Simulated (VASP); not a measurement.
Runs of VASP 6.6.1 on Ce. It takes space group Fm-3m (No. 225, cubic). Conventional cell: a = 4.678 Å, b = 4.678 Å, c = 4.678 Å, α = 90.00°, β = 90.00°, γ = 90.00°. Within 4.4 Å of Ce (site symmetry m-3m) lie 12 Ce at 3.31 Å. 

```csv
k mesh,smearing,gap on the mesh (eV),pressure (GPa)
7 × 7 × 7,fermi-dirac 0.1 eV,none,-0.1
9 × 9 × 9,fermi-dirac 0.1 eV,none,-0.5
12 × 12 × 12,fermi-dirac 0.3 eV,none,3.3
12 × 12 × 12,fermi-dirac 0.1 eV,none,-0.4
12 × 12 × 12,fermi-dirac 0.6 eV,none,(b)
4 × 4 × 4,fermi-dirac 0.1 eV,none,(a)
12 × 12 × 12,fermi-dirac 0.03 eV,none,-0.8
12 × 12 × 12,fermi-dirac 0.01 eV,none,-0.8
```

Alike in all rows: task single point; level r2SCAN; potentials or basis VASP PAW PBE potentials, release 64 (Ce); no spin polarisation; cell as given; cutoff (eV) 520.

Problem. Estimate the missing entries.

Solution. (a) -0.7; (b) 9.8.

Caveats: some runs use coarse meshes; the PAW data sets were made with another functional, which shifts forces and pressure a little; spin-orbit coupling is left out, which moves the levels of the heavy elements.

A k mesh can miss the band edges, and the runs leave out spin-orbit coupling on Ce.

A gap of «none» marks levels without a gap at the run's occupations.

Time and hardware: 8 timed runs behind this (r2SCAN single point) took 33 s to 4 min of wall time each (median 2.2 min), on one MPI rank of Intel Xeon Platinum 8259CL (Skylake/Cascade Lake). Launch command: `mpirun -np 1 vasp_std > vasp.out`. The hosts were shared with other jobs.

A second look at the settings:

The output of one of the VASP runs behind these results (Ce, r2SCAN, 12×12×12 mesh) holds a warning:

```
Your highest band is occupied at some k-points! Unless you are
performing a calculation for an insulator or semiconductor, without
unoccupied bands, you have included TOO FEW BANDS!! Please increase
the parameter NBANDS in file INCAR to ensure that the highest band
is unoccupied at all k-points. It is always recommended to include
a few unoccupied bands to accelerate the convergence of
molecular-dynamics runs (even for insulators or semiconductors),
since the presence of unoccupied bands improves wavefunction
prediction and helps to suppress 'band-crossings'.
```

With 12 bands the highest one wasn't always empty. A run without an empty band can't tell whether further states should be occupied, and if they should, its results are off.

The run was repeated with this line in the INCAR, all else as before:

```
NBANDS = 18
```

The warning no longer appears.

|  | first run | second run |
| --- | --- | --- |
| energy per atom, σ → 0 (eV) | -30.9440 | -30.9186 |
| pressure (GPa) | 9.81 | 10.52 |

With the change the energy per atom rises by 0.0254 eV and the pressure rises by 0.71 GPa. As far as this setting goes, the second run's values are the better ones. The other settings and the input cell are as before, and weren't tested.

Both runs used VASP 6.6.1, the later one in a build with local bug fixes that don't change this comparison. The second took 79 s on one core of an Intel Xeon 6975P-C, on a shared host.
